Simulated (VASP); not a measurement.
Write the native input for VASP 6.6.1 that does the following.

| Item | Value |
| --- | --- |
| Task | G0W0 quasiparticle levels |
| Functional | PBE |
| Potentials or basis | VASP PAW PBE potentials, release 64 (Pb_d_GW, S_GW) |
| Cutoff | 500 eV |
| k mesh | 2 × 2 × 2 |
| Occupations | gaussian, width 0.01 eV |
| Spin | no spin polarisation |
| Dipole correction | no |
| GW scheme | G0W0 |
| GW iterations | 1 |
| Cutoff of the response function | 80 |
| Frequency points | 48 |
| Empty bands | 60 |
| Further INCAR settings | ALGO = EVGW0; EDIFF = 1e-08; NBANDS = 71 |

Crystal: PbS.

```
Pb S
1.0
     0.00000    3.30098    3.30098
     3.30098    0.00000    3.30098
     3.30098    3.30098    0.00000
Pb S
1 1
Direct
  0.00000 0.00000 0.00000
  0.25000 0.25000 0.25000
```

One way to write it, as run:

POSCAR

```
PbS
1.0
    0.0000000000      3.3009774971      3.3009774971
    3.3009774971      0.0000000000      3.3009774971
    3.3009774971      3.3009774971      0.0000000000
Pb S
1 1
Direct
    0.0000000000      0.0000000000      0.0000000000
    0.2500000000      0.2500000000      0.2500000000
```

INCAR.step1

```
ALGO = Normal ; EDIFF = 1E-8
ENCUT = 500 ; GGA = PE
ISMEAR = 0 ; LASPH = True
LCHARG = False ; LREAL = False
LWAVE = True ; NELM = 80
PREC = Accurate ; SIGMA = 0.01
```

INCAR.step2

```
ALGO = Exact ; EDIFF = 1E-8
ENCUT = 500 ; GGA = PE
ISMEAR = 0 ; ISTART = 1
LASPH = True ; LCHARG = False
LOPTICS = True ; LREAL = False
LWAVE = True ; NBANDS = 71
NELM = 1 ; PREC = Accurate
SIGMA = 0.01
```

INCAR.step3

```
ALGO = EVGW0 ; EDIFF = 1E-8
ENCUT = 500 ; ENCUTGW = 80.0
GGA = PE ; ISMEAR = 0
ISTART = 1 ; LASPH = True
LCHARG = False ; LREAL = False
LWAVE = False ; NBANDS = 71
NBANDSGW = 19 ; NELMGW = 1
NOMEGA = 48 ; PREC = Accurate
PRECFOCK = Fast ; SIGMA = 0.01
```

KPOINTS

```
k-points
0
Gamma
  2 2 2
```

Potentials or basis: VASP PAW PBE potentials, release 64 (Pb_d_GW, S_GW).

Launch:

```bash
$ cat potpaw_PBE.64/Pb_d_GW/POTCAR potpaw_PBE.64/S_GW/POTCAR > POTCAR
$ cp INCAR.step1 INCAR
$ mpirun -np 1 vasp_std > vasp.out
$ cp INCAR.step2 INCAR
$ mpirun -np 1 vasp_std > vasp.out
$ cp INCAR.step3 INCAR
$ mpirun -np 1 vasp_std > vasp.out
```

Results of the run:

- Band gap on the k mesh, mean-field level: 1.30 eV, direct
- Quasiparticle gap: 2.72 eV
- Least direct quasiparticle gap: 2.72 eV

Caveat: the k points lie up to 0.82 Å⁻¹ apart; screening cutoff and mesh are small and nothing is extrapolated, so the quasiparticle values aren't converged; spin-orbit coupling is left out, which moves the levels of the heavy elements.

Run time: 2.1 min on 1 thread of Intel Xeon 8259CL, with other jobs on the host, peak memory 0.66 GiB.

A closer look at the VASP input:

The output of the VASP run above holds a warning:

```
Automatic setting of frequency mesh for GW failed. Frequency mesh
properly not suitable for determining QP energies. Consider
increasing number of kpoints.
```

The frequency grid, with NOMEGA = 48 and OMEGAMAX left to VASP, is too coarse for a Kohn–Sham gap of 1.30 eV. The warning speaks of k-points, but it appears when OMEGAMAX/NOMEGA is more than about half the Kohn–Sham gap, and a denser frequency grid ends it on the same k mesh.

So the calculation was run again with these lines in the INCAR, and nothing else changed:

```
NOMEGA = 96
OMEGAMAX = 30
```

The warning no longer appears. A third run, with NOMEGA = 192, tests whether that is enough.

|  | first run | second run | third run |
| --- | --- | --- | --- |
| quasiparticle gap (eV) | 2.72 | 1.86 | 1.86 |

The coarse grid made the gap 0.86 eV too wide. Refining further doesn't move it, so about 1.86 eV is the value to keep from these settings. The k mesh, the bands and the response cutoff are unchanged, so this says nothing about their convergence.

All runs used VASP 6.6.1, the later ones in a build with local bug fixes that don't change this comparison. The second took 54 s on one core of an Intel Xeon Platinum 8259CL, on a shared host.
